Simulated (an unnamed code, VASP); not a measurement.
**Li in two plane-wave programs**

One calculation is typed for both programs; each brings its own data sets. How far apart do they land? Of the first pair: The structure shown is the start of the unnamed-code relaxation below; VASP solves that cell, so the two are compared at the walk's first step.

Method: plane waves, with VASP 6.6.1 beside it; PBEsol, in the unnamed code.

### Step 1. The structure

The cell holds 5 atoms: 5 Li. Its edges and angles: a = 3.022 Å, b = 3.022 Å, c = 43.542 Å, α = 90.0°, β = 90.0°, γ = 70.5°. Vacuum lies along c. The height across the vacuum is the one that the program set for its solve, not the one typed.

### Step 2. The unnamed code: relaxation, PBEsol

The unnamed code runs on its PAW soft_1 files.

The two programs are compared at the cell with which this relaxation starts, whose forces are those of its first step.

Contents of input.yaml:

```yaml
crystal:
  lattice:
    - [1.745, 2.4678, 0.0]
    - [-1.745, 2.4678, 0.0]
    - [0.0, 0.0, 22.87121]
  atoms:
    - { symbol: Li, position: [0.0, 0.0, 0.2842] }
    - { symbol: Li, position: [0.5, 0.5, 0.3921] }
    - { symbol: Li, position: [0.0, 0.0, 0.5] }
    - { symbol: Li, position: [0.5, 0.5, 0.6079] }
    - { symbol: Li, position: [0.0, 0.0, 0.7158] }
  periodic: [true, true, false]
kpoints:
  mp_grid: { grid: [12, 12, 1] }
hamiltonian:
  xc: pbesol
  pseudopotentials: { kind: paw, paw: { folder: soft_1 }, xc_functional: pbe }
scf:
  occupations: { method: gaussian, width: 0.1 }
output:
  forces: true
  stress: true
  eigenvalues: true
  write_density: true
  write_potential: true
  elf: true
  volumetric_format: npy
relax:
  adjacent_minimum: "off"
  f_tol: 0.005
  max_steps: 80
  cell: { stress_2d_tol: 0.02 }
```

Run with:

```
> dft run input.yaml --threads 8 --pin off --max-ram 16384MiB --backend cpu --events-out ev --progress --plain --runs-dir out
```

Numbers of over 12 decimals in the logs are rounded to 6 here.

The log of the run:

```text
Warning: crystal.periodic: the lattice vector that does not repeat stood 0.000° off the slab's normal, 22.871 Å along it as the deck builds it. The run solves the slab on a vector along the normal, 43.542 Å long, with every atom where it was (on the deck's vector they left 13.00 Å outside them, and the widest stretch free of ions among them is 2.47 Å). A fractional position that the run reports is one of the run's ce [...]
crystal.periodic: the lattice vector that does not repeat stood 0.000° off the slab's normal, 22.871 Å along it as the deck builds it. The run solves the slab on a vector along the normal, 43.542 Å long, with every atom where it was (on the deck's vector they left 13.00 Å outside them, and the widest stretch free of ions among them is 2.47 Å). A fractional position that the run reports is one of the run's cell, which [...]
Engine: dft, aarch64-unknown-linux-gnu
Pseudopotentials: kind: paw
Pseudopotential: Li, paw, valence charge 3, recommended cutoff 420 eV (normal), soft_1/Li.paw
Functional definition: PBEsol
  exchange = pbesol_x
  correlation = pbesol_c
Crystal: 5 atoms, lattice volume = 375.014 Å³
Basis set: ecut = 420 eV, 7225 PW (Γ), exchange–correlation on 48×48×600 points (8 copies of the dense FFT grid, shifted against one another)
Bands: 13, of which v1, the nominal top of the filled ones, is band 8 counted from 1 (7 counted from 0)
Symmetry: 8 space group operations
Space group: Cmmm (ITA 65), of the structure as read, at distance tolerance 7.2e-5 Å
k-points: 43 of 144
Non-local potential: Li, projectors of the file, l = 0: 3, l = 1: 2, l = 2: 1
PAW form: soft (Blöchl's): semilocal exchange-correlation on the pseudo side does not see the compensation charge
PAW one-centre angular grid: Li, 110 points (default); XC on 64 Gauss nodes
Initial density: superposition of atomic densities (neutral atoms: chi_scale 0, normalization atom)
Initial wavefunctions: pseudopotential atomic-orbital guess
Functional: x = pbesol(κ = 0.804, μ = 0.123457), c = pbesol(β = 0.046)
SCF iter   1: F=—  HF=-1015.227696 eV  |F-HF|=—  |Δ(HF+E_count)|=         —  Δρ=7.15e-3  dr2=7.37e0  ethr=3.10e-3  ⟨swp⟩=12.1  Hψ=5838  notcnv=0
preconditioner: auto → LDOS  [metal: Δε(μ)=0.070 eV  Ē_g=4.072 eV  σ=0.100 eV  W_gap=0.37  n_scr=22 (ndim 8)  ℏωp=4.3 eV  f_vac=0.632  D(μ)=2.18/eV (n_scr^D=14)  β→1.0]
SCF iter   2: F=—  HF=-1015.229382 eV  |F-HF|=—  |Δ(HF+E_count)|=   1.69e-3  Δρ=9.81e-3  dr2=1.51e1  ethr=3.10e-3  ⟨swp⟩=3.8  Hψ=1494  notcnv=0  defer=34
SCF iter   3: F=—  HF=-1014.447785 eV  |F-HF|=—  |Δ(HF+E_count)|=   7.82e-1  Δρ=2.41e-3  dr2=4.98e-1  ethr=3.10e-3  ⟨swp⟩=3.1  Hψ=1312  notcnv=0  defer=34
SCF iter   4: F=—  HF=-1014.424516 eV  |F-HF|=—  |Δ(HF+E_count)|=   2.33e-2  Δρ=5.05e-4  dr2=1.50e-2  ethr=3.10e-3  ⟨swp⟩=1.6  Hψ=646  notcnv=0  defer=32
[...]
SCF iter   3: F=—  HF=-1014.452001 eV  |F-HF|=—  |Δ(HF+E_count)|=   3.64e-5  Δρ=6.08e-5  dr2=1.35e-4  ethr=4.58e-6  ⟨swp⟩=1.3  Hψ=571  notcnv=0
SCF iter   4: F=—  HF=-1014.451993 eV  |F-HF|=—  |Δ(HF+E_count)|=   8.96e-6  Δρ=2.78e-5  dr2=1.73e-5  ethr=9.00e-7  ⟨swp⟩=1.7  Hψ=602  notcnv=0
SCF iter   5: F=—  HF=-1014.451991 eV  |F-HF|=—  |Δ(HF+E_count)|=   1.08e-6  Δρ=7.17e-6  dr2=1.32e-6  ethr=1.16e-7  ⟨swp⟩=1.5  Hψ=603  notcnv=0
SCF iter   6: F=-1014.451992 eV  HF=-1014.451992 eV  |F-HF|=1.72e-9  |Δ(HF+E_count)|=   2.35e-7  Δρ=9.85e-7  dr2=2.03e-8  ethr=1.59e-9  ⟨swp⟩=12.2  Hψ=3978  notcnv=0
SCF 6 converged in 6 iterations: F = -1014.451992 eV  dr2 = 2.03e-8
relax step   6: F+E_penalty+E_count = -1014.45199169 eV  Δ(F+E_penalty+E_count) = -3.571e-3 eV  max|allowed force component| = 2.434e-3 eV/Å  Δτ_max = 0.0501 Å  P = -0.086 N/m  Ω = 363.592 Å³  energy of the carried Pulay correction = +2.892e-5 eV  fix = [c, alpha, beta]  reactions: c +0.000 N/m  (6 SCF iters, dr2 threshold 2.39e-7 eV, accepted)
[...]
relax step   7: F+E_penalty+E_count = -1014.45295894 eV  Δ(F+E_penalty+E_count) = -9.673e-4 eV  max|allowed force component| = 2.959e-3 eV/Å  Δτ_max = 0.0213 Å  P = +0.025 N/m  Ω = 362.945 Å³  energy of the carried Pulay correction = +3.059e-5 eV  fix = [c, alpha, beta]  reactions: c +0.000 N/m  (5 SCF iters, dr2 threshold 7.07e-8 eV, accepted)
[...]
relax step   8: F+E_penalty+E_count = -1014.45314186 eV  Δ(F+E_penalty+E_count) = -1.829e-4 eV  max|allowed force component| = 3.619e-4 eV/Å  Δτ_max = 0.0112 Å  P = +0.010 N/m  Ω = 362.848 Å³  energy of the carried Pulay correction = +3.084e-5 eV  fix = [c, alpha, beta]  reactions: c +0.000 N/m  (5 SCF iters, dr2 threshold 6.93e-9 eV, accepted)
[...]
relax step   9: F+E_penalty+E_count = -1014.45308027 eV  Δ(F+E_penalty+E_count) = +6.159e-5 eV  max|allowed force component| = 3.516e-4 eV/Å  Δτ_max = 0.0000 Å  P = +0.011 N/m  Ω = 362.848 Å³  fix = [c, alpha, beta]  reactions: c +0.000 N/m  stress off target by 1.79e-2 N/m on what of the cell is left free  SCF on the basis re-selected at this cell (its energy is not comparable with the rows above)  (6 SCF iters)
basis re-selected at this cell: Δ(F+E_penalty+E_count) = +6.159e-5 eV, ΔP = +0.001 N/m vs the last step (what re-selecting the basis moved, of the pressure what is left beyond the Pulay correction that the steps carried, after the strain that the cell walked since its last selection, with what the two solves' SCF thresholds leave and, on support functions, any second-order correction that the steps lacked; it is no m [...]
SCF converged after 6 iterations
Free energy (F): -1014.453080 eV
Harris-Foulkes:  -1014.453080 eV  (|F-HF|=3.47e-11)
Internal energy: -1014.441077 eV  (E = F + TS)
E sigma→0 (E₀):  -1014.447078 eV
Entropy (-TS):   -0.012004 eV (-2.401 meV/atom)
Fermi energy:    -3.273374 eV
--- Per-component energies (eV) ---
  E_band       = -516.710919
  E_kinetic    = 77.584716
  E_local      = -17589.699104  (includes V_loc(G=0)·N_el)
  E_nonlocal   = -98.644717
  E_hartree    = 8613.491992
  E_xc         = -39.964583
  E_vxc        = -51.805000  (∫ρ·V_xc dr)
  E_paw        = -112.659503  (= ΣΔE_a)
  E_vpaw       = -81.132010  (= ΣTr[D̂ρ^β])
  E_aug_tail   = 0.001284  (compensation charges beyond the density's cutoff)
  E_ewald      = 8135.448840
  E_smearing   = -0.012004  (= −TS)
  E_closure    = 0.000000  (closes the sum)
  Σ components = -1014.453080   (vs F -1014.453080, Δ=0.00e0)
--- Forces (eV/Å), atoms counted from 1 ---
  atom   1  Li     0.00000000    -0.00000000    -0.00019247
  atom   2  Li     0.00000000     0.00000000     0.00035158
  atom   3  Li     0.00000000     0.00000000     0.00000000
  atom   4  Li     0.00000000    -0.00000000    -0.00035158
  atom   5  Li     0.00000000     0.00000000     0.00019247
  max |Σ_I F_I| component: 0.00e0 eV/Å
--- 2D stress c σ (N/m, compression-positive) ---
        0.003476       0.000000       0.000000
        0.000000       0.017928       0.000000
        0.000000       0.000000       0.000000
  P = ½ c Tr σ = 0.0107 N/m
--- Band table (eV; the first three rows and the last of 43) ---
  k-point 0: bands = [... 4 lower, -49.1927, -6.7140, -6.3364, -5.5934, -4.5936, -3.5326, -3.0075, -0.3682, ... 1 higher]
  k-point 1: bands = [... 4 lower, -49.1923, -6.6119, -6.2344, -5.4897, -4.4852, -3.4121, -2.8718, -0.2542, ... 1 higher]
  k-point 2: bands = [... 4 lower, -49.1912, -6.3053, -5.9286, -5.1807, -4.1645, -3.0567, -2.4649, 0.0612, ... 1 higher]
  k-point 42: bands = [... 4 lower, -49.1801, -3.2810, -2.8435, -1.9196, -0.6291, -0.4894, -0.2594, 0.2345, ... 1 higher]
--- Relaxed structure (8 steps of the walk, 8 accepted, 1 SCFs on fresh bases) ---
  F+E_penalty+E_count = -1014.45308027 eV   max|allowed force component| = 3.516e-4 eV/Å   (the final SCF, on the basis selected at the relaxed cell)
  cell:  # Å, volume = 362.8485 Å³
    - [1.638306, 2.543242, 0.0]
    - [-1.638306, 2.543242, 0.0]
    - [0.0, 0.0, 43.542428472]
  atoms:
    - { symbol: Li, position: [0, 0, 0.152127] }
    - { symbol: Li, position: [0.500000, 0.500000, 0.206370] }
    - { symbol: Li, position: [0, 0, 0.262631] }
    - { symbol: Li, position: [0.500000, 0.500000, 0.318893] }
    - { symbol: Li, position: [0, 0, 0.373135] }
```

It took 18 s on 8 threads of Arm Neoverse V2, shared host; peak memory 0.86 GiB.

### Step 3. VASP: single point, PBEsol, start cell, pair 1

The same cell, functional, mesh and smearing now go to VASP, with its own data sets.

Lines of VASP's logs that name or quote its potential files are left out.

Contents of INCAR:

```
SYSTEM = Li
PREC = Accurate
ENCUT = 650
EDIFF = 1E-06
NELM = 120
ISMEAR = 0
SIGMA = 0.1
LREAL = .FALSE.
ALGO = Normal
GGA = PS
NBANDS = 13
LORBIT = 11
LWAVE = .FALSE.
LCHARG = .FALSE.
ISIF = 2
LDIPOL = .TRUE.
IDIPOL = 3
DIPOL = 0.5 0.5 0.263
LVHAR = .TRUE.
LASPH = .TRUE.
GGA_COMPAT = .FALSE.
NELMDL = -8
KPAR = 2
```

Contents of POSCAR:

```
Li
1.0
    1.7450000000      2.4678000000      0.0000000000
   -1.7450000000      2.4678000000      0.0000000000
    0.0000000000      0.0000000000     43.5424280000
Li
5
Direct
    0.0000000000      0.0000000000      0.1492796405
    0.5000000000      0.5000000000      0.2059554649
    0.0000000000      0.0000000000      0.2626313122
    0.5000000000      0.5000000000      0.3193071594
    0.0000000000      0.0000000000      0.3759829838
```

Contents of KPOINTS:

```
Automatic mesh
0
Gamma
12 12 1
0 0 0
```

Potentials, in the order of the species: Li_sv (PBE family, release 64).

Run with:

```
> mpirun -np 2 vasp_std
```

The log of the run:

```text
[banner, memory and clock lines left out]
running    2 mpi-ranks, on    1 nodes
 distrk:  each k-point on    1 cores,    2 groups
 distr:  one band on    1 cores,    1 groups

 POSCAR found type information on POSCAR Li
 POSCAR found :  1 types and       5 ions
|                                                                             |
|               ----> ADVICE to this user running VASP <----                  |
|                                                                             |
|     You enforced a specific xc type in the INCAR file but a different       |
|     [... a line on the potential file left out ...]
|     I HOPE YOU KNOW WHAT YOU ARE DOING!                                     |
|                                                                             |

 LDA part: xc-table for (Slater+PW92), standard interpolation
 POSCAR, INCAR and KPOINTS ok, starting setup
 FFT: planning ... GRIDC
 FFT: planning ... GRID_SOFT
 FFT: planning ... GRID
 WAVECAR not read
 entering main loop
       N       E                     dE             d eps       ncg     rms          rms(c)
DAV:   1     0.438663869706E+02    0.43866E+02   -0.83474E+03  1382   0.975E+02
DAV:   2     0.717141015000E+01   -0.36695E+02   -0.35543E+02  1378   0.197E+02
DAV:   3    -0.677605147039E+01   -0.13947E+02   -0.13838E+02  2166   0.614E+01
DAV:   4    -0.955895957678E+01   -0.27829E+01   -0.27724E+01  1999   0.494E+01
DAV:   5    -0.100915068231E+02   -0.53255E+00   -0.53232E+00  1983   0.150E+01
DAV:   6    -0.101200051269E+02   -0.28498E-01   -0.28495E-01  1774   0.470E+00
DAV:   7    -0.101212475343E+02   -0.12424E-02   -0.12424E-02  1843   0.862E-01
DAV:   8    -0.101213044025E+02   -0.56868E-04   -0.56868E-04  1801   0.189E-01    0.176E+00
DAV:   9    -0.950386855703E+01    0.61744E+00   -0.29059E+00  1600   0.433E+00    0.135E+00
DAV:  10    -0.934152989615E+01    0.16234E+00   -0.95879E-01  1447   0.191E+00    0.578E-01
DAV:  11    -0.928512910847E+01    0.56401E-01   -0.21769E-01  1419   0.128E+00    0.418E-01
DAV:  12    -0.926965084345E+01    0.15478E-01   -0.87241E-02  1424   0.738E-01    0.128E-01
DAV:  13    -0.926484897907E+01    0.48019E-02   -0.10422E-02  1626   0.334E-01    0.714E-02
DAV:  14    -0.926547453671E+01   -0.62556E-03   -0.35084E-03  1433   0.176E-01    0.677E-02
[...]
DAV:  19    -0.926715890360E+01   -0.20638E-03   -0.11745E-04  1268   0.286E-02    0.687E-03
DAV:  20    -0.926720262193E+01   -0.43718E-04   -0.88473E-06  1652   0.122E-02    0.348E-03
DAV:  21    -0.926725836110E+01   -0.55739E-04   -0.80145E-06  1394   0.806E-03    0.304E-03
DAV:  22    -0.926727397683E+01   -0.15616E-04   -0.54512E-07  1134   0.440E-03    0.112E-03
DAV:  23    -0.926729004011E+01   -0.16063E-04   -0.12192E-06  1014   0.312E-03    0.911E-04
DAV:  24    -0.926729167878E+01   -0.16387E-05   -0.66321E-08  1044   0.152E-03    0.178E-04
DAV:  25    -0.926729463361E+01   -0.29548E-05   -0.18173E-07   889   0.109E-03    0.532E-05
DAV:  26    -0.926729512242E+01   -0.48881E-06   -0.26026E-08   934   0.660E-04
   1 F= -.92672951E+01 E0= -.92595686E+01  d E =-.154530E-01
```

Parts of OUTCAR (step 3):

```text
ion  position               nearest neighbor table
   1  0.000  0.000  0.149-
   2  0.500  0.500  0.206-
   3  0.000  0.000  0.263-
   4  0.500  0.500  0.319-
   5  0.000  0.000  0.376-

  LATTYP: Found a base centered orthorhombic cell.
 ALAT       =     3.4900000000
 B/A-ratio  =     1.4142120344
 C/A-ratio  =    12.4763404011

 Subroutine GETGRP returns: Found  8 space group operations
 (whereof  4 operations were pure point group operations)

The static configuration has the point symmetry C_2v.
 The point group associated with its full space group is D_2h.

 Found     43 irreducible k-points:

   k-points           NKPTS =     43   k-points in BZ     NKDIM =     43   number of bands    NBANDS=     13

   dimension x,y,z NGX =    28 NGY =   28 NGZ =  378
   dimension x,y,z NGXF=    56 NGYF=   56 NGZF=  756

   ENCUT  =  650.0 eV  47.77 Ry    6.91 a.u.   6.28  6.28 90.52*2*pi/ulx,y,z

   NELECT =      15.0000    total number of electrons

 k-points in reciprocal lattice and weights: Automatic mesh
   0.00000000  0.00000000  0.00000000       0.007
   0.08333333 -0.00000000  0.00000000       0.028
   0.16666667  0.00000000  0.00000000       0.028
   0.25000000  0.00000000  0.00000000       0.028
   0.33333333  0.00000000  0.00000000       0.028
   0.41666667  0.00000000  0.00000000       0.028
   0.50000000  0.00000000  0.00000000       0.014
   0.08333333  0.08333333  0.00000000       0.014
   0.16666667  0.08333333  0.00000000       0.028
[...]
-0.41666667  0.41666667  0.00000000       0.014
   0.50000000  0.50000000  0.00000000       0.007

 dipolmoment           0.000000      0.000000     -0.000003 electrons x Angstroem

 average (electrostatic) potential at core
       1 -67.9631       2 -67.5030       3 -67.4416       4 -67.5030       5 -67.9631

 E-fermi :  -2.1261

 k-point     1 :       0.0000    0.0000    0.0000
  band No.  band energies     occupation
    ...
      6      -5.5192      2.00000
      7      -5.1473      2.00000
      8      -4.4300      2.00000
      9      -3.4515      2.00000
     10      -2.4122      1.99995
     11      -1.8829      0.00059
     12       0.7216      0.00000
     13       0.8795      0.00000

 k-point     2 :       0.0833   -0.0000    0.0000
  band No.  band energies     occupation
    ...
      6      -5.4224      2.00000
      7      -5.0502      2.00000
      8      -4.3318      2.00000
      9      -3.3501      2.00000
     10      -2.2996      1.98587
     11      -1.7561      0.00000
     12       0.8250      0.00000
     13       1.0022      0.00000

 k-point     3 :       0.1667    0.0000    0.0000
  band No.  band energies     occupation
    ...
      5     -48.0842      2.00000
      6      -5.1316      2.00000
      7      -4.7591      2.00000
      8      -4.0392      2.00000
      9      -3.0503      2.00000
     10      -1.9676      0.02503
     11      -1.3760      0.00000
     12       1.1050      0.00000
     13       1.3660      0.00000

  Total       -0.6048262     -0.2170238     -0.8245280      0.0000000      0.0000000      0.0000000
  in kB       -2.5840039     -0.9271925     -3.5226374      0.0000000      0.0000000      0.0000000
  external PRESSURE =      -2.3446113 kB  Pullay stress =       0.0000000 kB

  energy-cutoff  :      650.00
  volume of cell :      375.01
      direct lattice vectors                 reciprocal lattice vectors
     1.745000000  2.467800000  0.000000000     0.286532951  0.202609612  0.000000000
    -1.745000000  2.467800000  0.000000000    -0.286532951  0.202609612  0.000000000
     0.000000000  0.000000000 43.542428000     0.000000000  0.000000000  0.022966106

 POSITION                                       TOTAL-FORCE (eV/Angst)
 -----------------------------------------------------------------------------------
      0.00000      0.00000      6.50000         0.000000     -0.000000      0.095772
      0.00000      2.46780      8.96780         0.000000     -0.000000     -0.051167
      0.00000      0.00000     11.43561         0.000000      0.000000     -0.000000
      0.00000      2.46780     13.90341         0.000000      0.000000      0.051167
      0.00000      0.00000     16.37121         0.000000      0.000000     -0.095772
 -----------------------------------------------------------------------------------
    total drift:                               -0.000000      0.000000     -0.000038

  FREE ENERGIE OF THE ION-ELECTRON SYSTEM (eV)
  ---------------------------------------------------
  free  energy   TOTEN  =        -9.2672951224 eV

  energy  without entropy=       -9.2518421504  energy(sigma->0) =       -9.25956864

 vacuum level on the upper side and lower side of the slab         1.145         1.145

 total charge
# of ion       s       p       d       tot
------------------------------------------
    1        2.033   0.034   0.000   2.067
    2        2.030   0.043   0.000   2.073
    3        2.031   0.043   0.000   2.073
    4        2.030   0.043   0.000   2.073
    5        2.033   0.034   0.000   2.067
--------------------------------------------------
tot         10.156   0.196   0.000  10.353

[... 3 further parts left out ...]
```

This run has no spin polarisation. Its electron count is odd, so without a moment it is a metal by construction.

### Step 4. Comparison

Known differences besides the potentials themselves: the unnamed code cuts the interaction across the vacuum, VASP repeats the sheet with a dipole correction (LDIPOL); the cutoff is 420 eV in the unnamed code and 650 eV in VASP. Total energies have different zeros and are not compared.

Forces (eV/Å; atoms numbered as in POSCAR):

```csv
atom,"unnamed code x, y, z","VASP x, y, z"
Li1,"0.000, 0.000, 0.097","0.000, 0.000, 0.096"
Li2,"0.000, 0.000, -0.051","0.000, 0.000, -0.051"
Li3,"0.000, 0.000, 0.000","0.000, 0.000, 0.000"
Li4,"0.000, 0.000, 0.051","0.000, 0.000, 0.051"
Li5,"0.000, 0.000, -0.097","0.000, 0.000, -0.096"
```

The forces differ by 0.4 meV/Å r.m.s., which is 1.0 % of the r.m.s. force of 0.040 eV/Å (both taken over all components). Where the cell holds vacuum, a pressure given here is an average over it and none of the material.

### Step 5. The unnamed code: relaxation, PBEsol

This run makes the geometry at which the two programs are then compared.

The structure compared here is the end of the unnamed-code relaxation.

This is the run of step 2 again, met here at its other cell.

(Part 1 of 2 ends here.)

[Lines on the potential files, build, host, timing and source positions are cut from VASP's logs without a mark.]

[Logs are printed without paths, hosts, clocks, repeated set-up lines and the standing remarks that a program may print on its own settings, such as how far it seeks lower states.]

[Hosts, paths, dates, database ids (printed as entryN), source tags and the programs' standing remarks are cut or masked in the printed files.]
